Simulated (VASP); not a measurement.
Runs of VASP 6.6.1 on SrCa. The structure is that of space group P3m1 (No. 156), or close to it. The cells are those of the table. 

| cell | gap on the mesh (eV) | largest force (eV/Å) |
| --- | --- | --- |
| a = 4.135, b = 4.135, c = 26.102 Å, angles 90.0, 90.0, 120.0°, 4 atoms | 0.24 | 0.26 |
| a = 4.135, b = 4.135, c = 16.102 Å, angles 90.0, 90.0, 120.0°, 4 atoms | none | 0.14 |
| a = 4.135, b = 4.135, c = 18.102 Å, angles 90.0, 90.0, 120.0°, 4 atoms | - | 0.24 |
| a = 4.135, b = 4.135, c = 20.102 Å, angles 90.0, 90.0, 120.0°, 4 atoms | (a) | 0.26 |
| a = 4.135, b = 4.135, c = 23.102 Å, angles 90.0, 90.0, 120.0°, 4 atoms | 0.24 | 0.26 |

Alike in all rows: task single point; level LDA; potentials or basis VASP PAW LDA potentials, release 64 (Sr_sv, Ca_sv); no spin polarisation; k mesh 5 × 5 × 1; cutoff (eV) 520; smearing fermi-dirac 0.15 eV.

Q: Fill in the values left out.

A: (a) 0.20.

A k mesh can miss the band edges, and the runs leave out spin-orbit coupling on Sr.

A gap of «none» marks levels without a gap at the run's occupations.

Time and hardware: 5 timed runs behind this (LDA single point; inputs of 4 atoms) needed 57 s to 1.8 min of wall time each (median 65 s), on one MPI rank of Intel Xeon Platinum 8375C (Ice Lake). Launch command: `mpirun -np 1 vasp_std > vasp.out`. The hosts were shared with other jobs.

A closer look at the VASP input:

The output of one of the VASP runs behind these results (SrCa, LDA, 5×5×1 mesh) holds a warning:

```
The minimum charge density times volume of the cell along the axis
of the dipole correction is larger 1E-1, which could mean that your
workfunction is not accurate as there is no field free region in
your cell. Please consider either increasing the size of your cell
along the dipole correction (vacuum dimension) or perhaps
increasing the precision of your calculation.
```

The vacuum is too thin. The density hasn't died away where the dipole correction puts its step in the potential, so the correction isn't reliable.

The run was repeated with 8 Å more vacuum around the slab, and nothing else changed.

The warning no longer appears.

|  | first run | second run |
| --- | --- | --- |
| dipole moment along the normal (e·Å) | -0.025 | -0.007 |
| energy per atom, σ → 0 (eV) | -1.7980 | -1.7763 |
| largest force on an atom (eV/Å) | 0.136 | 0.259 |

With the change the energy per atom rises by 0.0217 eV and the largest force rises by 0.123 eV/Å. As far as this setting goes, the second run's values are the better ones. The other settings are as before, and weren't tested. The second run is a new one, and none of those above.

Both runs used VASP 6.6.1, the later one in a build with local bug fixes that don't change this comparison. The second took 105 s on one core of an Intel Xeon Platinum 8375C, on a shared host.
